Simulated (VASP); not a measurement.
# Se (P1) in VASP: relaxation of cell and atoms with PBE

Aim: the relaxation of cell and atoms of Se with PBE.

Program: VASP 6.6.1. These are calculated values, not measurements. Logs are shortened: lines on timing, memory, paths and dates and some standing lists are left out, and cuts for length are marked.

## (1) The cell of the first run

The typed cell holds 6 atoms: a = 2.717 Å, b = 5.378 Å, c = 10.851 Å, α = 89.90°, β = 89.36°, γ = 87.65°.

## (2) Relaxation of cell and atoms, PBE

Contents of INCAR:

```
  PREC = Accurate
  ENCUT = 600
  EDIFF = 1E-6
  ISMEAR = 0
  SIGMA = 0.2
  LREAL = F
  LASPH = T
  NELM = 100
  ALGO = Normal
  ISIF = 3
  LWAVE = F
  LCHARG = F
  GGA = PE
  IBRION = 2
  NSW = 80
  EDIFFG = -0.025
```

Contents of KPOINTS:

```
Automatic mesh
0
Gamma
  8 4 2
```

Contents of POSCAR:

```
Se
1.0
   -0.0149089880     -0.0547354070     -2.7167020305
   -0.0042929023     -5.3771564848     -0.1117985788
  -10.8504641944     -0.0085858046     -0.0609040385
Se
6
Direct
    0.0095104848      1.0167156962      0.5052137284
   -0.0268101242     -0.0047076136     -0.0053703166
   -0.0178700796      0.5030848703      1.0042008539
    1.0008646177      0.4844150862      0.4890802144
    1.0075637287      1.0159717331      0.7598186009
    1.0267413727      0.9845202277      0.2470569189
```

Potentials or basis: VASP PAW PBE potentials, release 64 (Se).

Command:

```
cat potpaw_PBE.64/Se/POTCAR > POTCAR
mpirun -np 1 vasp_std > vasp.out
```

OUTCAR:

```text
PREC = Accurate
   ENCUT = 600
   EDIFF = 1E-6
   ISMEAR = 0
   LREAL = F
   LASPH = T
   NELM = 100
   ISIF = 3
   GGA = PE
   IBRION = 2
   NSW = 80
   EDIFFG = -0.025

 ion  position               nearest neighbor table
   1  0.010  0.017  0.505-   4 2.52   5 2.76
   2  0.973  0.995  0.995-   5 2.55   3 2.65   3 2.73   6 2.74
   3  0.982  0.503  0.004-   2 2.65   2 2.73
   4  0.001  0.484  0.489-   1 2.52
   5  0.008  0.016  0.760-   2 2.55   1 2.76
   6  0.027  0.985  0.247-   2 2.74

  LATTYP: Found a triclinic cell.
 ALAT       =     2.7172942728
 B/A-ratio  =     1.9792925449
 C/A-ratio  =     3.9931775614
 COS(alpha) =     0.0017059499
 COS(beta)  =     0.0111142760
 COS(gamma) =     0.0409257340

  Lattice vectors:

 A1 = (  -0.0149089880,  -0.0547354070,  -2.7167020305)
 A2 = (  -0.0042929023,  -5.3771564848,  -0.1117985788)
 A3 = ( -10.8504641944,  -0.0085858046,  -0.0609040385)

Analysis of symmetry for initial positions (statically):
=====================================================================
 Subroutine PRICEL returns:
 Original cell was already a primitive cell.

 Routine SETGRP: Setting up the symmetry group for a
 triclinic supercell.

 Subroutine GETGRP returns: Found  1 space group operations
 (whereof  1 operations were pure point group operations)
 out of a pool of  2 trial point group operations.

The static configuration has the point symmetry C_1 .

Analysis of symmetry for dynamics (positions and initial velocities):
=====================================================================
 Subroutine PRICEL returns:
 Original cell was already a primitive cell.

 Routine SETGRP: Setting up the symmetry group for a
 triclinic supercell.

 Subroutine GETGRP returns: Found  1 space group operations
 (whereof  1 operations were pure point group operations)
 out of a pool of  2 trial point group operations.

The dynamic configuration has the point symmetry C_1 .

 Subroutine INISYM returns: Found  1 space group operations
 (whereof  1 operations are pure point group operations),
 and found     1 'primitive' translations

----------------------------------------------------------------------------------------

                                     Primitive cell

  volume of cell :     158.4337

  direct lattice vectors                    reciprocal lattice vectors
    -0.014908988 -0.054735407 -2.716702031     0.002060993  0.007654971 -0.368258909
    -0.004292902 -5.377156485 -0.111798579     0.000126182 -0.186049921  0.003747793
   -10.850464194 -0.008585805 -0.060904039    -0.092164837  0.000063091  0.000504520

  length of vectors
     2.717294273  5.378320297 10.850638518     0.368344228  0.186087708  0.092166240

  position of ions in fractional coordinates (direct lattice)
     0.009510485  0.016715696  0.505213728
     0.973189876  0.995292386  0.994629683
     0.982129920  0.503084870  0.004200854
     0.000864618  0.484415086  0.489080214
     0.007563729  0.015971733  0.759818601
     0.026741373  0.984520228  0.247056919

  ion indices of the primitive-cell ions
   primitive index   ion index
                 1           1
                 2           2
                 3           3
                 4           4
                 5           5
                 6           6

----------------------------------------------------------------------------------------

 KPOINTS: Automatic mesh

Automatic generation of k-mesh.
 Grid dimensions read from file:
 generate k-points for:    8    4    2

 Generating k-lattice:

  Cartesian coordinates                     Fractional coordinates (reciprocal lattice)
     0.000257624  0.000956871 -0.046032364     0.125000000  0.000000000  0.000000000
     0.000031545 -0.046512480  0.000936948    -0.000000000  0.250000000 -0.000000000
    -0.046082419  0.000031545  0.000252260     0.000000000  0.000000000  0.500000000

  Length of vectors
     0.046043028  0.046521927  0.046083120

  Shift w.r.t. Gamma in fractional coordinates (k-lattice)
     0.000000000  0.000000000  0.000000000

 Subroutine IBZKPT returns following result:
 ===========================================

 Found     36 irreducible k-points:

 Following reciprocal coordinates:
            Coordinates               Weight
  0.000000  0.000000  0.000000      1.000000
  0.125000 -0.000000 -0.000000      2.000000
  0.250000 -0.000000 -0.000000      2.000000
  0.375000 -0.000000 -0.000000      2.000000
  0.500000 -0.000000 -0.000000      1.000000
  0.000000  0.250000 -0.000000      2.000000
[... 16 lines left out ...]
  0.500000 -0.000000  0.500000      1.000000
  0.000000  0.250000  0.500000      2.000000
 [... further k-points ...]
   k-points           NKPTS =     36   k-points in BZ     NKDIM =     36   number of bands    NBANDS=     22
   number of dos      NEDOS =    301   number of ions     NIONS =      6
   total plane-waves  NPLWV = 103680
   dimension x,y,z NGX =    24 NGY =   48 NGZ =   90
   dimension x,y,z NGXF=    48 NGYF=   96 NGZF=  180
   ions per type =               6
   NGX,Y,Z   is equivalent  to a cutoff of  14.68, 14.84, 13.79 a.u.
   NGXF,Y,Z  is equivalent  to a cutoff of  29.37, 29.67, 27.58 a.u.
 SYSTEM =  unknown system
   PREC   = accura    normal or accurate (medium, high low for compatibility)
   ISTART =      0    job   : 0-new  1-cont  2-samecut
   ICHARG =      2    charge: 1-file 2-atom 10-const
   ISPIN  =      1    spin polarized calculation?
   LNONCOLLINEAR =      F non collinear calculations
   LSORBIT =      F    spin-orbit coupling
   LASPH  =      T    aspherical Exc in radial PAW
   ENCUT  =  600.0 eV  44.10 Ry    6.64 a.u.   5.43 10.74 21.67*2*pi/ulx,y,z
   NELM   =    100;   NELMIN=  2; NELMDL= -5     # of ELM steps
   EDIFF  = 0.1E-05   stopping-criterion for ELM
   LREAL  =      F    real-space projection
   EDIFFG = -.3E-01   stopping-criterion for IOM
   NSW    =     80    number of steps for IOM
   IBRION =      2    ionic relax: 0-MD 1-quasi-New 2-CG
   NFREE  =      1    steps in history (QN), initial steepest desc. (CG)
   ISIF   =      3    stress and relaxation
   ISYM   =      2    0-nonsym 1-usesym 2-fastsym
   POTIM  = 0.5000    time-step for ionic-motion
   TEBEG  =    0.0;   TEEND  =   0.0 temperature during run
   PSTRESS=    0.0 pullay stress
   NELECT =      36.0000    total number of electrons
   NUPDOWN=      -1.0000    fix difference up-down
   EMIN   =  10.00;   EMAX   =-10.00  energy-range for DOS
   EFERMI =   0.00;   METHOD = LEGACY
   ISMEAR =     0;   SIGMA  =   0.20  broadening in eV -4-tet -1-fermi 0-gaus
   EFERMI_NEDOS =   21; number of points for ismear=-14 and -15
   IALGO  =     38    algorithm
   IMIX   =      4    mixing-type and parameters
     AMIX     =   0.40;   BMIX     =  1.00
     AMIX_MAG =   1.60;   BMIX_MAG =  1.00
  volume/ion in A,a.u.               =      26.41       178.19
  Fermi-wavevector in a.u.,A,eV,Ry     =   0.998987  1.887812 13.578275  0.997975
  Thomas-Fermi vector in A             =   2.131247
   LORBIT       =      0    0 simple, 1 ext, 2 COOP (PROOUT), +10 PAW based schemes
   GGA     = PE    functional components
   LHFCALC =     F    Hartree Fock is set to
   AEXX    =    0.0000 exact exchange contribution
   IVDW    =     0    specifies the selected vdW correction
   LEPSILON=     F    determine dielectric tensor
   LRPA    =     F    only Hartree local field effects (RPA)
 conjugate gradient relaxation of ions
 non-spin polarized calculation
 Gauss-broadening in eV      SIGMA  =   0.20
  energy-cutoff  :      600.00
  volume of cell :      158.43
 maximum number of plane-waves:      5322
 NGX is ok and might be reduce to    24
   NGX = 11   NGY = 21   NGZ = 43

--------------------------------------- Ionic step        1  -------------------------------------------

 number of electron      36.0000002 magnetization

 Free energy of the ion-electron system (eV)
  ---------------------------------------------------
  ext. energy  EPLUGINS =         0.00000000
  ---------------------------------------------------
  free energy    TOTEN  =       -19.59927403 eV

  energy without entropy =      -19.53854274  energy(sigma->0) =      -19.56890839

------------------------ aborting loop because EDIFF is reached ----------------------------------------

  FORCE on cell =-STRESS in cart. coord.  units (eV):
  Direction    XX          YY          ZZ          XY          YZ          ZX
  --------------------------------------------------------------------------------------
  -------------------------------------------------------------------------------------
  Total        1.7463176      3.0189732     -0.0643949     -0.1362675     -0.5031076     -0.1355417
  in kB       17.6598232     30.5296889     -0.6512000     -1.3780192     -5.0877293     -1.3706798
  external PRESSURE =      15.8461040 kB  Pullay stress =       0.0000000 kB
[... 101 lines left out ...]
  FREE ENERGIE OF THE ION-ELECTRON SYSTEM (eV)
  ---------------------------------------------------
  free  energy   TOTEN  =       -19.6862585838 eV

  energy  without entropy=      -19.6353816795  energy(sigma->0) =      -19.66082013

[... ionic steps 4 to 28 ...]

--------------------------------------- Ionic step       29  -------------------------------------------

 number of electron      35.9999998 magnetization

------------------------ aborting loop because EDIFF is reached ----------------------------------------

  FORCE on cell =-STRESS in cart. coord.  units (eV):
  Direction    XX          YY          ZZ          XY          YZ          ZX
  --------------------------------------------------------------------------------------
  -------------------------------------------------------------------------------------
  Total        0.0699398     -0.0337204      0.0483429      0.0113705      0.0067838      0.0052389
  in kB        0.6922120     -0.3337392      0.4784618      0.1125369      0.0671410      0.0518504
  external PRESSURE =       0.2789782 kB  Pullay stress =       0.0000000 kB
[... 65 lines left out ...]
  energy  without entropy=      -19.7036121695  energy(sigma->0) =      -19.72830794

--------------------------------------- Ionic step       31  -------------------------------------------

 number of electron      35.9999998 magnetization

 Free energy of the ion-electron system (eV)
  ---------------------------------------------------
  ext. energy  EPLUGINS =         0.00000000
  ---------------------------------------------------
  free energy    TOTEN  =       -19.75322547 eV

  energy without entropy =      -19.70376484  energy(sigma->0) =      -19.72849515

 E-fermi :   2.5682     XC(G=0):  -8.8378

 val. band max:        2.5284670083   @ k =   0.5000  -0.0000   0.5000
 cond. band min:       2.5780792106   @ k =   0.5000  -0.0000   0.5000
 fundamental gap:      0.0496122023
 Fermi energy:         2.5682192508

 k-point     1 :       0.0000    0.0000    0.0000
  band No.  band energies     occupation
      1     -13.2663      2.00000
      2     -12.9168      2.00000
      3     -11.2509      2.00000
      4     -10.8073      2.00000
      5     -10.1569      2.00000
      6      -9.6934      2.00000
[... 574 lines left out ...]
      6     -10.3837      2.00000
[... 14 lines left out ...]
     21       6.9508      0.00000
     22       6.9539      0.00000

 [... further k-points ...]
[... 5 lines left out ...]
  --------------------------------------------------------------------------------------
  -------------------------------------------------------------------------------------
  Total       -0.0628828      0.0325740     -0.0745628      0.0103052      0.0138291      0.0070075
  in kB       -0.6217948      0.3220970     -0.7372882      0.1018997      0.1367439      0.0692912
  external PRESSURE =      -0.3456620 kB  Pullay stress =       0.0000000 kB
[... 21 lines left out ...]
  FREE ENERGIE OF THE ION-ELECTRON SYSTEM (eV)
  ---------------------------------------------------
  free  energy   TOTEN  =       -19.7532254666 eV

  energy  without entropy=      -19.7037648357  energy(sigma->0) =      -19.72849515

 reached required accuracy - stopping structural energy minimisation
```

It took 30 min on 1 thread of Intel Xeon 6975P-C (Granite Rapids), shared host; peak memory 0.38 GiB.

What came out:

| Item | Value |
| --- | --- |
| Free energy | -19.7532 eV |
| Relaxed volume | 27.00 Å³/atom |
| Relaxed cell | a = 2.718 Å, b = 5.463 Å, c = 10.911 Å, α = 90.28°, β = 90.04°, γ = 90.06° |
| Space group after relaxing (to 0.05 Å) | Pm (No. 6) |
| Energy gained by relaxing | 25.7 meV/atom |
| Ionic steps | 31 |
| Pressure after relaxing | 0.0 GPa |
| Largest force after relaxing | 0.025 eV/Å |

Forces on the atoms (eV/Å):
```
Se  -0.001 -0.023  0.009
Se  -0.009  0.020 -0.011
Se   0.001 -0.005  0.019
Se   0.010  0.014  0.002
Se  -0.009 -0.016 -0.002
Se   0.008  0.010 -0.016
```

Stress tensor (GPa, compression positive):
```
-0.06  0.01  0.01
 0.01  0.03  0.01
 0.01  0.01 -0.07
```

Step by step:
| step | energy change (eV) | largest force (eV/Å) | pressure (GPa) | volume (Å³) |
| --- | --- | --- | --- | --- |
| 1 | 0.0000 | 0.6482 | 1.58 | 158.43 |
| 2 | -0.0869 | 0.3374 | -0.46 | 164.47 |
| 3 | -0.0870 | 0.3287 | -0.52 | 164.69 |
| 4 | -0.1155 | 0.2094 | -0.42 | 163.77 |
| 5 | -0.1371 | 0.1385 | -0.09 | 162.04 |
| 6 | -0.1390 | 0.1244 | 0.56 | 160.82 |
| 7 | -0.1427 | 0.1098 | 0.25 | 161.36 |
| 8 | -0.1455 | 0.0792 | -0.09 | 162.37 |
| 9 | -0.1456 | 0.0708 | -0.18 | 162.67 |
| 10 | -0.1477 | 0.0496 | -0.09 | 162.29 |
| 11 | -0.1483 | 0.0483 | 0.00 | 161.98 |
| 12 | -0.1490 | 0.0428 | 0.06 | 161.90 |
| 13 | -0.1492 | 0.0406 | 0.10 | 161.84 |
| 14 | -0.1495 | 0.0395 | 0.08 | 161.89 |
| 15 | -0.1502 | 0.0363 | 0.01 | 162.04 |
| 16 | -0.1504 | 0.0481 | -0.12 | 162.33 |
| 17 | -0.1505 | 0.0411 | -0.07 | 162.23 |
| 18 | -0.1508 | 0.0397 | -0.05 | 162.15 |
| 19 | -0.1512 | 0.0387 | 0.03 | 161.90 |
| 20 | -0.1515 | 0.0342 | 0.03 | 161.91 |
| 21 | -0.1522 | 0.0369 | 0.03 | 161.94 |
| 22 | -0.1516 | 0.0560 | 0.03 | 162.00 |
| 23 | -0.1523 | 0.0389 | 0.03 | 161.96 |
| 24 | -0.1525 | 0.0355 | -0.05 | 162.11 |
| 25 | -0.1525 | 0.0352 | -0.05 | 162.11 |
| 26 | -0.1529 | 0.0292 | -0.02 | 162.02 |
| 27 | -0.1532 | 0.0306 | 0.02 | 161.88 |
| 28 | -0.1532 | 0.0312 | 0.05 | 161.81 |
| 29 | -0.1536 | 0.0277 | 0.03 | 161.88 |
| 30 | -0.1537 | 0.0274 | 0.01 | 161.96 |
| 31 | -0.1540 | 0.0250 | -0.03 | 162.03 |

Final structure:
```
CELL_PARAMETERS angstrom
0.00100 0.00134 -2.71840
0.01348 -5.46274 0.00272
-10.91126 0.02690 0.00266
ATOMIC_POSITIONS crystal
Se 0.00068 0.00523 0.50230
Se 0.99904 0.99812 0.00240
Se 0.00415 0.49778 0.99544
Se 0.00070 0.50547 0.49555
Se 0.00020 0.02538 0.75206
Se 0.99523 0.96802 0.25225
```

Levels at points of the mesh, in eV from the Fermi level:
| k point | band 15 | band 16 | band 17 | band 18 | band 19 | band 20 | band 21 | band 22 |
| --- | --- | --- | --- | --- | --- | --- | --- | --- |
| (0.00, 0.00, 0.00) | -1.37 | 2.62 | 2.78 | 2.86 | 2.89 | 2.99 | 4.28 | 4.48 |
| (0.50, 0.00, 0.00) | -3.85 | -1.15 | -0.17 | -0.12 | 0.10 | 0.30 | 0.76 | 3.87 |
| (0.00, 0.50, 0.00) | -1.99 | -1.57 | -0.97 | 2.86 | 2.86 | 3.20 | 4.25 | 4.30 |
| (0.50, 0.50, 0.00) | -1.11 | -0.74 | -0.68 | -0.49 | -0.16 | -0.14 | 0.29 | 0.60 |
| (0.00, 0.00, 0.50) | 0.78 | 0.82 | 2.72 | 2.73 | 2.89 | 2.89 | 4.41 | 4.41 |
| (0.50, 0.00, 0.50) | -3.19 | -3.17 | -0.04 | 0.01 | 0.29 | 0.33 | 2.74 | 2.78 |
| (0.00, 0.50, 0.50) | -1.22 | -1.21 | 0.75 | 0.78 | 3.00 | 3.01 | 4.29 | 4.29 |
| (0.50, 0.50, 0.50) | -1.12 | -1.12 | -0.48 | -0.47 | -0.13 | -0.13 | 0.85 | 0.86 |

Caveat: the bands computed are all filled at some k points, so no gap is given.

A closer look at the VASP input:

There is a warning in the output of the VASP run above:

```
Your highest band is occupied at some k-points! Unless you are
performing a calculation for an insulator or semiconductor, without
unoccupied bands, you have included TOO FEW BANDS!! Please increase
the parameter NBANDS in file INCAR to ensure that the highest band
is unoccupied at all k-points. It is always recommended to include
a few unoccupied bands to accelerate the convergence of
molecular-dynamics runs (even for insulators or semiconductors),
since the presence of unoccupied bands improves wavefunction
prediction and helps to suppress 'band-crossings'.
```

With 22 bands the highest one wasn't always empty. A run without an empty band can't tell whether further states should be occupied, and if they should, its results are off.

So the calculation was run again with this line in the INCAR, and nothing else changed:

```
NBANDS = 31
```

The warning no longer appears.

|  | first run | second run |
| --- | --- | --- |
| energy per atom, σ → 0 (eV) | -3.2881 | -3.2890 |
| relaxed volume per atom (Å³) | 27.00 | 27.00 |
| relaxed length of the first cell vector (Å) | 2.718 | 2.714 |
| relaxed length of the second cell vector (Å) | 5.463 | 5.466 |
| relaxed length of the third cell vector (Å) | 10.911 | 10.923 |

Here the values hardly move, which could only be known by checking.

Both runs used VASP 6.6.1, the later one in a build with local bug fixes. The second took 62 min on one core of an Intel Xeon Platinum 8375C, on a shared host.
